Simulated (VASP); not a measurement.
Set up this calculation in VASP 6.6.1, as the native input.

```
Task                   : single point
Functional             : PBE
Potentials or basis    : VASP PAW PBE potentials, release 64 (Co, Fe, Zr_sv)
Cutoff                 : 520 eV
k mesh                 : 1 × 1 × 1, shifted
Occupations            : fermi-dirac, width 0.2249 eV
Spin                   : no spin polarisation
Dipole correction      : no
Further INCAR settings : LREAL = Auto; ALGO = Normal; EDIFF = 1e-06; NBANDS = 105; ISYM = 0
```

The structure of ZrFe5Co14 lies in POSCAR:

```
ZrFe5Co14
1.0
    6.0449880000     -0.0587590000     -0.2216450000
   -0.0587590000      6.4854100000     -0.0245630000
   -0.2216450000     -0.0245630000      6.0708720000
Co Fe Zr
14 5 1
Direct
    0.7236673072      0.1166029966      0.1267464311
    0.9129383307      0.5936437534      0.7408619203
    0.9610451687      0.9623163560      0.4518611549
    0.3366181096      0.4006748101      0.2205787729
    0.7317959124      0.4059836381      0.4006330690
    0.6458988094      0.4539913869      1.0281281885
    0.3197625716      0.8437505866      0.5811408675
    0.5414823523      0.7395910663      0.2520187267
    0.5824628933      0.9091119347      0.8311971500
    0.8454593100      0.7521340091      0.0744241513
    0.7572044087      0.2159304727      0.7146143868
    0.0133752373      0.9348523096      0.8403941529
    0.5201828682      0.0883521975      0.4299474815
    0.5722479878      0.5523696917      0.6603917464
    0.1509390421      0.9980584525      0.1515792449
    0.3901850059      0.2153759975      0.8814789434
    0.2944662857      0.5824224467      0.9329811306
    1.0302147667      0.3515807724      0.0774362942
    0.1510874151      0.6630661232      0.3118072104
    0.2035881841      0.3471100546      0.5481977494
```

One way to write it, as run:

INCAR

```
SYSTEM = ZrFe5Co14
ALGO     = Normal         ! electronic algorithm
EDIFF    = 1E-6           ! SCF threshold, eV
ENCUT    = 520            ! plane-wave cutoff, eV
GGA      = PE             ! functional
ISIF     = 2              ! what is computed and relaxed
ISMEAR   = -1             ! smearing method
ISYM     = 0            
LASPH    = .TRUE.         ! aspherical terms in the spheres
LCHARG   = .FALSE.        ! write CHGCAR
LREAL    = Auto         
LWAVE    = .FALSE.        ! write WAVECAR
NBANDS   = 105            ! bands
NELM     = 60             ! most SCF steps
PREC     = Accurate       ! precision mode
SIGMA    = 0.2249         ! smearing width, eV
```

KPOINTS

```
Automatic mesh
0
Gamma
  1 1 1
  0.25 0.25 0.25
```

Potentials or basis: VASP PAW PBE potentials, release 64 (Co, Fe, Zr_sv).

Run with:

```sh
$ cat potpaw_PBE.64/Co/POTCAR potpaw_PBE.64/Fe/POTCAR potpaw_PBE.64/Zr_sv/POTCAR > POTCAR
$ mpirun -np 1 vasp_std > vasp.out
```

Results of the run:

```json
{
  "Pressure": "4.2 GPa",
  "Largest force": "5.742 eV/Å"
}
```

Caveat: the k points lie up to 1.04 Å⁻¹ apart; the atoms stand as in a frame of molecular dynamics; the run has no spin polarisation.

Wall time 4 min on 1 thread of AMD EPYC 7R43 64-Core Processor (Zen 3), on a shared host, peak memory 0.31 GiB.

A second look at the settings:

The output of the VASP run above holds a warning:

```
Your highest band is occupied at some k-points! Unless you are
performing a calculation for an insulator or semiconductor, without
unoccupied bands, you have included TOO FEW BANDS!! Please increase
the parameter NBANDS in file INCAR to ensure that the highest band
is unoccupied at all k-points. It is always recommended to include
a few unoccupied bands to accelerate the convergence of
molecular-dynamics runs (even for insulators or semiconductors),
since the presence of unoccupied bands improves wavefunction
prediction and helps to suppress 'band-crossings'.
```

With 105 bands the highest one wasn't always empty. A run without an empty band can't tell whether further states should be occupied, and if they should, its results are off.

So the calculation was run again with this line in the INCAR, and nothing else changed:

```
NBANDS = 147
```

The warning no longer appears.

|  | first run | second run |
| --- | --- | --- |
| pressure (GPa) | 4.24 | 4.29 |
| largest force on an atom (eV/Å) | 5.742 | 5.741 |

Here the values hardly move, which could only be known by checking.

Both runs used VASP 6.6.1, the later one in a build with local bug fixes. The second took 191 s on one core of an Intel Xeon 6975P-C, on a shared host.
